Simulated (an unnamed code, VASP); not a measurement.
# TiTe2 in two plane-wave programs, part 2 of 3

One calculation is typed for both programs; each brings its own data sets. How far apart do they land? The cell is taken from a series of runs on this material, whose earlier steps may have relaxed, scaled, displaced or heated it; both programs get it as it stands.

VASP 6.6.1 and the unnamed code.

So far: Set-up; the unnamed code: zone-centre phonons, PBE, pair 1.

## Step 3: VASP: zone-centre phonons, PBE, pair 1

Level of this step: PBE, no spin polarisation; plane waves and PAW (Ti_sv, Te) (VASP).

The same cell, functional and mesh now go to VASP, with its own data sets.

Lines of VASP's logs that name or quote its potential files are left out.

Contents of INCAR:

```
SYSTEM = TiTe2
PREC = Accurate
ENCUT = 500
EDIFF = 1E-08
NELM = 120
ISMEAR = 0
SIGMA = 0.01
LREAL = .FALSE.
ALGO = Normal
GGA = PE
NBANDS = 18
LASPH = .TRUE.
LORBIT = 11
LWAVE = .FALSE.
LCHARG = .FALSE.
ISIF = 2
LDIPOL = .TRUE.
IDIPOL = 3
DIPOL = 0.5 0.5 0.323
LVHAR = .TRUE.
IBRION = 8
GGA_COMPAT = .FALSE.
EFERMI = MIDGAP
NELMDL = -8
KPAR = 2
```

Contents of POSCAR:

```
TiTe2
1.0
    3.8977833297      0.0000000000      0.0000000000
   -1.9488916648      3.3755793819      0.0000000000
    0.0000000000      0.0000000000     31.0000000000
Ti Te
1 2
Direct
    0.3333333333      0.6666666667      0.3225806452
    0.6666666667      0.3333333333      0.3788934750
    0.6666666667      0.3333333333      0.2662678153
```

Contents of KPOINTS:

```
Automatic mesh
0
Gamma
12 12 1
0 0 0
```

PAW data sets: Ti_sv and Te (PBE family, release 64).

Command:

```console
$ mpirun -np 2 vasp_std
```

Numbers of over 12 decimals in the logs are rounded to 6 here.

The program printed:

```text
[banner, memory and clock lines left out]
running    2 mpi-ranks, on    1 nodes
 distrk:  each k-point on    1 cores,    2 groups
 distr:  one band on    1 cores,    1 groups

 POSCAR found type information on POSCAR TiTe
 POSCAR found :  2 types and       3 ions
 LDA part: xc-table for (Slater+PW92), standard interpolation
 POSCAR, INCAR and KPOINTS ok, starting setup
 FFT: planning ... GRIDC
 FFT: planning ... GRID_SOFT
 FFT: planning ... GRID
 WAVECAR not read
 entering main loop
       N       E                     dE             d eps       ncg     rms          rms(c)
DAV:   1     0.141615851448E+03    0.14162E+03   -0.98000E+03   844   0.923E+02
DAV:   2     0.395985122638E+00   -0.14122E+03   -0.13873E+03   942   0.211E+02
DAV:   3    -0.173762714868E+02   -0.17772E+02   -0.17720E+02  1276   0.702E+01
DAV:   4    -0.184156328941E+02   -0.10394E+01   -0.10349E+01   954   0.159E+01
DAV:   5    -0.185115682278E+02   -0.95935E-01   -0.95852E-01  1068   0.399E+00
DAV:   6    -0.185125074361E+02   -0.93921E-03   -0.93907E-03   938   0.499E-01
DAV:   7    -0.185125426299E+02   -0.35194E-04   -0.35188E-04  1062   0.823E-02
DAV:   8    -0.185125429197E+02   -0.28982E-06   -0.28972E-06   946   0.856E-03    0.116E+01
DAV:   9    -0.197074928055E+02   -0.11949E+01   -0.55104E+01   850   0.410E+01    0.201E+01
DAV:  10    -0.164752374577E+02    0.32323E+01   -0.62164E+01   930   0.425E+01    0.719E+00
DAV:  11    -0.160246773336E+02    0.45056E+00   -0.14490E+00   756   0.753E+00    0.399E+00
DAV:  12    -0.158224030916E+02    0.20227E+00   -0.20622E+00   988   0.926E+00    0.214E+00
DAV:  13    -0.158219846932E+02    0.41840E-03   -0.61502E-01   746   0.591E+00    0.133E+00
DAV:  14    -0.157969699197E+02    0.25015E-01   -0.13473E-01   720   0.270E+00    0.337E-01
[...]
DAV:  27    -0.157971993853E+02   -0.19535E-05   -0.31028E-08   612   0.642E-04    0.585E-04
DAV:  28    -0.157971996907E+02   -0.30535E-06   -0.16436E-08   664   0.350E-04    0.459E-04
DAV:  29    -0.157972002319E+02   -0.54126E-06   -0.46136E-09   558   0.309E-04    0.128E-04
DAV:  30    -0.157972003771E+02   -0.14513E-06   -0.14445E-10   552   0.143E-04    0.124E-04
DAV:  31    -0.157972004547E+02   -0.77624E-07    0.51967E-10   466   0.115E-04    0.875E-05
DAV:  32    -0.157972004673E+02   -0.12662E-07    0.80453E-10   400   0.101E-04    0.573E-05
DAV:  33    -0.157972004839E+02   -0.16536E-07    0.54777E-10   436   0.130E-04    0.221E-05
DAV:  34    -0.157972004861E+02   -0.22087E-08    0.98224E-10   404   0.515E-05
   1 F= -.15797200E+02 E0= -.15797200E+02  d E =0.000000E+00
 Linear response reoptimize wavefunctions to high precision
DAV:   1    -0.157972004861E+02   -0.90949E-11    0.10000E-09   406   0.169E-05
DAV:   2    -0.157972004861E+02    0.36380E-11    0.10136E-09   388   0.731E-06
DAV:   3    -0.157972004861E+02   -0.30923E-10    0.10191E-09   366   0.392E-06
 Linear response DOF=           4
 Linear response progress:
  Degree of freedom:   1/  4
       N       E                     dE             d eps       ncg     rms          rms(c)
RMM:   1    -0.738910168544E+00   -0.73891E+00    0.99909E+00  2700   0.133E+02
RMM:   2    -0.703500858594E+00    0.35409E-01   -0.35702E-01  4416   0.461E+00    0.204E-01
RMM:   3    -0.700406631678E+00    0.30942E-02   -0.21639E-02  5003   0.958E-01    0.109E-01
RMM:   4    -0.700812701174E+00   -0.40607E-03   -0.16065E-02  5646   0.460E-01    0.406E-02
RMM:   5    -0.702263994571E+00   -0.14513E-02   -0.76491E-04  5655   0.144E-01    0.161E-02
RMM:   6    -0.702723916635E+00   -0.45992E-03   -0.24144E-04  5918   0.630E-02    0.354E-03
RMM:   7    -0.702696375509E+00    0.27541E-04   -0.39162E-05  5993   0.269E-02    0.391E-03
RMM:   8    -0.702691355053E+00    0.50205E-05   -0.27525E-05  5887   0.136E-02    0.153E-03
RMM:   9    -0.702739966604E+00   -0.48612E-04   -0.30081E-05  6425   0.662E-03    0.281E-04
RMM:  10    -0.702735963630E+00    0.40030E-05   -0.12778E-05  6513   0.316E-03    0.191E-04
RMM:  11    -0.702741804505E+00   -0.58409E-05   -0.11272E-05  6383   0.186E-03    0.543E-05
RMM:  12    -0.702743410427E+00   -0.16059E-05   -0.87861E-06  6622   0.111E-03    0.328E-05
RMM:  13    -0.702743329992E+00    0.80435E-07   -0.68696E-06  6450   0.739E-04    0.259E-05
RMM:  14    -0.702744253616E+00   -0.92362E-06   -0.61944E-06  6166   0.521E-04    0.714E-06
[...]
RMM:  18    -0.702744447743E+00    0.40455E-06   -0.36314E-06  5550   0.230E-04    0.890E-06
RMM:  19    -0.702744462022E+00   -0.14280E-07   -0.31998E-06  6381   0.193E-04    0.110E-05
RMM:  20    -0.702744523113E+00   -0.61090E-07   -0.29947E-06  5554   0.169E-04    0.116E-05
RMM:  21    -0.702744534341E+00   -0.11228E-07   -0.26811E-06  4441   0.151E-04    0.134E-05
RMM:  22    -0.702744553701E+00   -0.19360E-07   -0.24778E-06  3854   0.136E-04    0.148E-05
RMM:  23    -0.702744561060E+00   -0.73591E-08   -0.22778E-06  3179   0.124E-04    0.164E-05
RMM:  24    -0.702744577693E+00   -0.16633E-07   -0.20971E-06  3279   0.113E-04    0.174E-05
RMM:  25    -0.702744613458E+00   -0.35765E-07   -0.19454E-06  4565   0.105E-04    0.175E-05
 first order change of Fermi-energy  -0.15869E-03
 force on displaced ion       1 direction 1 :  -5.571  -0.001   0.000
 Linear response progress:
  Degree of freedom:   2/  4
       N       E                     dE             d eps       ncg     rms          rms(c)
RMM:   1    -0.762420788357E+00   -0.76242E+00    0.18101E+01   747   0.139E+02
RMM:   2    -0.752596982584E+00    0.98238E-02   -0.41776E-01  1135   0.410E+00    0.496E-01
RMM:   3    -0.729200851258E+00    0.23396E-01   -0.76752E-02  1164   0.119E+00    0.371E-01
RMM:   4    -0.721055300135E+00    0.81456E-02   -0.18468E-02  1192   0.516E-01    0.125E-01
RMM:   5    -0.721262904758E+00   -0.20760E-03   -0.13215E-03  1218   0.195E-01    0.594E-02
RMM:   6    -0.721499763690E+00   -0.23686E-03   -0.52421E-04  1343   0.975E-02    0.425E-02
RMM:   7    -0.722027118197E+00   -0.52735E-03   -0.13551E-04  1332   0.529E-02    0.119E-02
RMM:   8    -0.722022050507E+00    0.50677E-05   -0.55306E-05  1422   0.237E-02    0.378E-03
RMM:   9    -0.722149078590E+00   -0.12703E-03   -0.28858E-05  1307   0.154E-02    0.395E-03
RMM:  10    -0.722172995913E+00   -0.23917E-04   -0.38082E-06  1416   0.101E-02    0.197E-03
RMM:  11    -0.722187224625E+00   -0.14229E-04   -0.12210E-05  1436   0.702E-03    0.992E-04
RMM:  12    -0.722241630783E+00   -0.54406E-04   -0.99764E-06  1356   0.657E-03    0.442E-04
RMM:  13    -0.722249530797E+00   -0.79000E-05   -0.73369E-06  1461   0.427E-03    0.332E-04
RMM:  14    -0.722255599736E+00   -0.60689E-05   -0.96997E-06  1455   0.329E-03    0.155E-04
[...]
RMM:  23    -0.722245879634E+00   -0.91243E-07   -0.16832E-06  1421   0.880E-04    0.370E-05
RMM:  24    -0.722245924501E+00   -0.44867E-07   -0.14979E-06  1366   0.809E-04    0.545E-05
RMM:  25    -0.722245940577E+00   -0.16076E-07   -0.13113E-06  1235   0.739E-04    0.642E-05
RMM:  26    -0.722245981296E+00   -0.40720E-07   -0.11773E-06  1356   0.684E-04    0.814E-05
RMM:  27    -0.722246013440E+00   -0.32144E-07   -0.10397E-06  1314   0.630E-04    0.963E-05
RMM:  28    -0.722246026880E+00   -0.13439E-07   -0.96785E-07  1129   0.577E-04    0.104E-04
RMM:  29    -0.722246017775E+00    0.91046E-08   -0.85327E-07  1619   0.543E-04    0.103E-04
RMM:  30    -0.722246025135E+00   -0.73598E-08   -0.79047E-07  1619   0.500E-04    0.103E-04
 first order change of Fermi-energy  -0.43226E-01
 force on displaced ion       1 direction 3 :  -0.000  -0.000 -21.842
 Linear response progress:
  Degree of freedom:   3/  4
       N       E                     dE             d eps       ncg     rms          rms(c)
RMM:   1    -0.435846510643E-01   -0.43585E-01    0.19742E-02  6481   0.100E+00
RMM:   2    -0.425641323940E-01    0.10205E-02   -0.36900E-03  5475   0.316E-01    0.773E-02
RMM:   3    -0.427911732763E-01   -0.22704E-03   -0.73611E-04  6256   0.120E-01    0.446E-02
RMM:   4    -0.428778103830E-01   -0.86637E-04   -0.13013E-04  6651   0.478E-02    0.335E-02
RMM:   5    -0.430603303802E-01   -0.18252E-03   -0.47546E-05  5819   0.368E-02    0.353E-03
RMM:   6    -0.430586409847E-01    0.16894E-05   -0.94106E-06  6788   0.144E-02    0.321E-03
RMM:   7    -0.430545400811E-01    0.41009E-05   -0.46994E-06  6661   0.697E-03    0.161E-03
RMM:   8    -0.430544552915E-01    0.84790E-07   -0.10984E-06  6548   0.389E-03    0.481E-04
RMM:   9    -0.430559205765E-01   -0.14653E-05   -0.76691E-07  7144   0.196E-03    0.287E-04
RMM:  10    -0.430561168929E-01   -0.19632E-06   -0.18324E-08  7169   0.963E-04    0.149E-04
RMM:  11    -0.430561488201E-01   -0.31927E-07   -0.37337E-07  7147   0.520E-04    0.611E-05
RMM:  12    -0.430561715363E-01   -0.22716E-07    0.22552E-07  7228   0.288E-04    0.247E-05
RMM:  13    -0.430561842868E-01   -0.12751E-07   -0.82975E-08  7174   0.157E-04    0.126E-05
RMM:  14    -0.430561861705E-01   -0.18837E-08    0.22667E-08  7266   0.900E-05    0.614E-06
 first order change of Fermi-energy   0.72492E-04
 force on displaced ion       2 direction 1 :  -1.858   0.002   0.003
 Linear response progress:
  Degree of freedom:   4/  4
       N       E                     dE             d eps       ncg     rms          rms(c)
RMM:   1    -0.101171207939E+00   -0.10117E+00   -0.75555E-02  1475   0.197E+00
RMM:   2    -0.759623753198E-01    0.25209E-01   -0.14693E-02  1426   0.504E-01    0.251E-01
RMM:   3    -0.731049705697E-01    0.28574E-02   -0.14032E-02  1400   0.427E-01    0.200E-01
[... 8 lines left out ...]
RMM:  12    -0.714667312061E-01   -0.80831E-05   -0.51196E-07  1566   0.170E-03    0.234E-04
RMM:  13    -0.714734057676E-01   -0.66746E-05   -0.56940E-07  1592   0.110E-03    0.156E-04
RMM:  14    -0.714740945521E-01   -0.68878E-06   -0.13087E-07  1609   0.805E-04    0.139E-04
RMM:  15    -0.714736133494E-01    0.48120E-06   -0.10824E-06  1674   0.441E-04    0.480E-05
RMM:  16    -0.714731280379E-01    0.48531E-06   -0.87065E-08  1673   0.265E-04    0.454E-05
RMM:  17    -0.714718696327E-01    0.12584E-05   -0.26077E-07  1574   0.217E-04    0.194E-05
RMM:  18    -0.714715150880E-01    0.35454E-06    0.78743E-08  1647   0.101E-04    0.106E-05
RMM:  19    -0.714712926171E-01    0.22247E-06   -0.10434E-08  1690   0.606E-05    0.131E-05
RMM:  20    -0.714711322048E-01    0.16041E-06   -0.69502E-09  1600   0.408E-05    0.544E-06
RMM:  21    -0.714711543142E-01   -0.22109E-07   -0.35767E-08  1692   0.216E-05    0.383E-06
RMM:  22    -0.714711578445E-01   -0.35303E-08   -0.21250E-08  1654   0.131E-05    0.193E-06
 first order change of Fermi-energy  -0.53393E-01
 force on displaced ion       2 direction 3 :   0.000  -0.000  -3.301
 Linear response finished
```

Hardware: 2 MPI ranks of Intel Xeon 6975P-C (Granite Rapids), shared host.

OUTCAR, selected parts (step 3):

```text
ion  position               nearest neighbor table
   1  0.333  0.667  0.323-   2 2.85   2 2.85   2 2.85   3 2.85   3 2.85   3 2.85
   2  0.667  0.333  0.379-   1 2.85   1 2.85   1 2.85   3 3.49
   3  0.667  0.333  0.266-   1 2.85   1 2.85   1 2.85   2 3.49

  LATTYP: Found a hexagonal cell.
 ALAT       =     3.8977833297
 C/A-ratio  =     7.9532383865

 Subroutine GETGRP returns: Found 12 space group operations
 (whereof  6 operations were pure point group operations)

The static configuration has the point symmetry C_3v.
 The point group associated with its full space group is D_3h.

 Found     19 irreducible k-points:

   k-points           NKPTS =     19   k-points in BZ     NKDIM =     19   number of bands    NBANDS=     18

   dimension x,y,z NGX =    28 NGY =   28 NGZ =  240
   dimension x,y,z NGXF=    56 NGYF=   56 NGZF=  480

   ENCUT  =  500.0 eV  36.75 Ry    6.06 a.u.   7.11  7.11 56.52*2*pi/ulx,y,z

   NELECT =      24.0000    total number of electrons

 k-points in reciprocal lattice and weights: Automatic mesh
   0.00000000  0.00000000  0.00000000       0.007
   0.08333333  0.00000000  0.00000000       0.042
   0.16666667 -0.00000000  0.00000000       0.042
   0.25000000 -0.00000000  0.00000000       0.042
   0.33333333  0.00000000  0.00000000       0.042
   0.41666667 -0.00000000  0.00000000       0.042
   0.50000000 -0.00000000  0.00000000       0.021
   0.08333333  0.08333333  0.00000000       0.042
   0.16666667  0.08333333  0.00000000       0.083
[...]
0.33333333  0.25000000  0.00000000       0.083
   0.33333333  0.33333333  0.00000000       0.014

 dipolmoment           0.000000      0.000000     -0.000000 electrons x Angstroem

 average (electrostatic) potential at core
       1 -84.4880       2 -96.6808       3 -96.6808

  Total       -2.0941692     -2.0941692      0.0389342     -0.0000000      0.0000000      0.0000000
  in kB       -8.2261125     -8.2261125      0.1529374     -0.0000000      0.0000000      0.0000000
  external PRESSURE =      -5.4330959 kB  Pullay stress =       0.0000000 kB

  energy-cutoff  :      500.00
  volume of cell :      407.88
      direct lattice vectors                 reciprocal lattice vectors
     3.897783330  0.000000000  0.000000000     0.256556077  0.148122720  0.000000000
    -1.948891665  3.375579382  0.000000000     0.000000000  0.296245440  0.000000000
     0.000000000  0.000000000 31.000000000     0.000000000  0.000000000  0.032258065

 POSITION                                       TOTAL-FORCE (eV/Angst)
 -----------------------------------------------------------------------------------
     -0.00000      2.25039     10.00000         0.000000     -0.000000     -0.000000
      1.94889      1.12519     11.74570        -0.000000      0.000000      0.014784
      1.94889      1.12519      8.25430        -0.000000      0.000000     -0.014784
 -----------------------------------------------------------------------------------
    total drift:                                0.000000     -0.000000     -0.000064

 Eigenvectors and eigenvalues of the dynamical matrix
 ----------------------------------------------------

   1 f  =   10.670348 THz    67.043773 2PiTHz  355.924495 cm-1    44.128993 meV
             X         Y         Z           dx          dy          dz
     -0.000000  2.250386 10.000000    -0.000000    0.000000    0.990292
      1.948892  1.125193 11.745698     0.000000   -0.000000   -0.098288
      1.948892  1.125193  8.254302     0.000000   -0.000000   -0.098288

   2 f  =    5.811925 THz    36.517404 2PiTHz  193.864962 cm-1    24.036181 meV
             X         Y         Z           dx          dy          dz
     -0.000000  2.250386 10.000000    -0.871505   -0.286950    0.000000
      1.948892  1.125193 11.745698     0.267088    0.087941   -0.000000
      1.948892  1.125193  8.254302     0.267088    0.087941    0.000000

   3 f  =    5.811925 THz    36.517404 2PiTHz  193.864962 cm-1    24.036181 meV
             X         Y         Z           dx          dy          dz
     -0.000000  2.250386 10.000000     0.286950   -0.871505    0.000000
      1.948892  1.125193 11.745698    -0.087941    0.267088   -0.000000
      1.948892  1.125193  8.254302    -0.087941    0.267088    0.000000

   4 f  =    4.353278 THz    27.352454 2PiTHz  145.209732 cm-1    18.003704 meV
             X         Y         Z           dx          dy          dz
     -0.000000  2.250386 10.000000     0.000000    0.000000    0.000000
      1.948892  1.125193 11.745698    -0.000000   -0.000000   -0.707107
      1.948892  1.125193  8.254302     0.000000    0.000000    0.707107

   5 f  =    1.332926 THz     8.375020 2PiTHz   44.461621 cm-1     5.512536 meV
             X         Y         Z           dx          dy          dz
     -0.000000  2.250386 10.000000    -0.000000   -0.000000    0.000000
      1.948892  1.125193 11.745698    -0.671650   -0.221102   -0.000000
      1.948892  1.125193  8.254302     0.671650    0.221102   -0.000000

   6 f  =    1.332926 THz     8.375020 2PiTHz   44.461621 cm-1     5.512536 meV
             X         Y         Z           dx          dy          dz
     -0.000000  2.250386 10.000000     0.000000    0.000000    0.000000
      1.948892  1.125193 11.745698    -0.221102    0.671650    0.000000
      1.948892  1.125193  8.254302     0.221102   -0.671650    0.000000

   7 f/i=    0.001286 THz     0.008082 2PiTHz    0.042905 cm-1     0.005320 meV
             X         Y         Z           dx          dy          dz
     -0.000000  2.250386 10.000000    -0.395025    0.045773   -0.000000
      1.948892  1.125193 11.745698    -0.644479    0.074678    0.000000
      1.948892  1.125193  8.254302    -0.644479    0.074678    0.000000

   8 f/i=    0.001286 THz     0.008082 2PiTHz    0.042905 cm-1     0.005320 meV
             X         Y         Z           dx          dy          dz
     -0.000000  2.250386 10.000000    -0.045773   -0.395025    0.000000
      1.948892  1.125193 11.745698    -0.074678   -0.644479    0.000000
      1.948892  1.125193  8.254302    -0.074678   -0.644479    0.000000

   9 f/i=    2.945069 THz    18.504415 2PiTHz   98.236929 cm-1    12.179821 meV
             X         Y         Z           dx          dy          dz
     -0.000000  2.250386 10.000000    -0.000000   -0.000000   -0.139000
      1.948892  1.125193 11.745698    -0.000000   -0.000000   -0.700242
      1.948892  1.125193  8.254302    -0.000000   -0.000000   -0.700242

 ELASTIC MODULI CONTR FROM IONIC RELAXATION (kBar)
 Direction    XX          YY          ZZ          XY          YZ          ZX
 --------------------------------------------------------------------------------
 XX         -24.1624    -11.8607    -64.7093     -0.0000     -0.0000      0.0000
 YY         -11.8607    -24.1624    -64.7093     -0.0000      0.0000      0.0000
 ZZ         -64.7093    -64.7093   -232.4781     -0.0000     -0.0000      0.0000
 XY          -0.0000     -0.0000     -0.0000     -6.1509      0.0000      0.0000
 YZ          -0.0000      0.0000     -0.0000      0.0000    -23.8965     -0.0000
 ZX           0.0000      0.0000      0.0000      0.0000     -0.0000     -8.7220
 --------------------------------------------------------------------------------

 vacuum level on the upper side and lower side of the slab         2.350         2.350
```

This run has no spin polarisation, so a moment on Ti, if there is one, isn't seen. The gap is read on the k-mesh alone, so it is an upper bound where the band edges lie off the mesh. Energies printed during the response cycles are not total energies of the cell.

## Step 4: Comparison

Known differences besides the potentials themselves: fixed occupations in the unnamed code, narrow Gaussian smearing in VASP; the unnamed code cuts the interaction across the vacuum, VASP repeats the sheet with a dipole correction (LDIPOL); the data sets hold 44 valence electrons in the unnamed code (on its PAW soft_1 files) and 24 in VASP; the cutoff is 420 eV in the unnamed code and 500 eV in VASP. Total energies have different zeros and are not compared.

The two programs side by side:

| quantity | unnamed code | VASP | difference |
| --- | --- | --- | --- |
| frequency 9 of the sorted lists (cm⁻¹) | 226.5 | 355.9 | -129.5 |

That frequency is where the two lists differ most. Here are all the zone-centre modes by rising frequency (cm⁻¹; imaginary ones negative). Three are rigid translations and should lie at zero:

| program | modes |
| --- | --- |
| unnamed code | 0.0, 0.0, 0.0, 45.0, 45.0, 145.0, 193.9, 193.9, 226.5 |
| VASP | -98.2, 0.0, 0.0, 44.5, 44.5, 145.2, 193.9, 193.9, 355.9 |

Not compared: the zone-centre modes one by one (VASP has an acoustic mode far from zero). Where the cell holds vacuum, a pressure given here is an average over it and none of the material.

## Going back: the dipole correction in a response run

The input of VASP's phonon run in step 3 combines linear response (IBRION = 8) with the dipole correction (LDIPOL). VASP doesn't warn of that, but in this version the combination can spoil the modes that move atoms along the normal. The modes show it: a free slab can be moved in any direction at no cost, so three of them must be zero, yet only two lie within 10 cm⁻¹ of zero.

The rerun leaves the dipole correction out. Changes to INCAR:

```diff
-LDIPOL = .TRUE.
-IDIPOL = 3
-DIPOL = 0.5 0.5 0.323
-LVHAR = .TRUE.
-KPAR = 2
+KPAR = 8
```

KPAR shares the k points among the ranks. The runs side by side:

| run | LDIPOL |
| --- | --- |
| first run | on |
| rerun | off |
| finite displacements | on |

The modes in cm⁻¹, with imaginary ones negative and each column sorted, so that a row need not be the same vibration throughout:

| no. | first run | rerun | finite displacements | unnamed code, unchanged |
| --- | --- | --- | --- | --- |
| 1 | -98.2 | -0.1 | -0.1 | 0.0 |
| 2 | 0.0 | -0.1 | 0.0 | 0.0 |
| 3 | 0.0 | -0.1 | 0.0 | 0.0 |
| 4 | 44.5 | 44.5 | 44.4 | 45.0 |
| 5 | 44.5 | 44.5 | 44.4 | 45.0 |
| 6 | 145.2 | 145.2 | 145.2 | 145.0 |
| 7 | 193.9 | 193.8 | 193.9 | 193.9 |
| 8 | 193.9 | 193.8 | 193.9 | 193.9 |
| 9 | 355.9 | 226.6 | 225.9 | 226.5 |

Finite displacements (IBRION = 6) are an independent check, and do work with the dipole correction. Row by row, the rerun and that check differ by at most 0.8 cm⁻¹. Differences are taken before rounding. The first run was on 2 MPI ranks of Intel Xeon 6975P-C (Granite Rapids), shared host. The new runs used another build of VASP 6.6.1, on 8 MPI ranks of AMD EPYC (Zen 3) in a virtual machine, shared host.

Row by row, the first run and the rerun differ most at no. 1 (-98.2 against -0.1 cm⁻¹) and no. 9 (355.9 against 226.6 cm⁻¹). Row by row, the rerun and the unnamed code differ by at most 0.5 cm⁻¹. The new values replace the first ones. The other numbers above are still those of the first settings.

(Continued in part 3 of 3.)

[Lines on the potential files, build, host, timing and source positions are cut from VASP's logs without a mark.]

[Logs are printed without paths, hosts, clocks, repeated set-up lines and the standing remarks that a program may print on its own settings, such as how far it seeks lower states.]

[Hosts, paths, dates, database ids (printed as entryN), source tags and the programs' standing remarks are cut or masked in the printed files.]

[VASP runs that did not converge can be left out without a line of their own.]
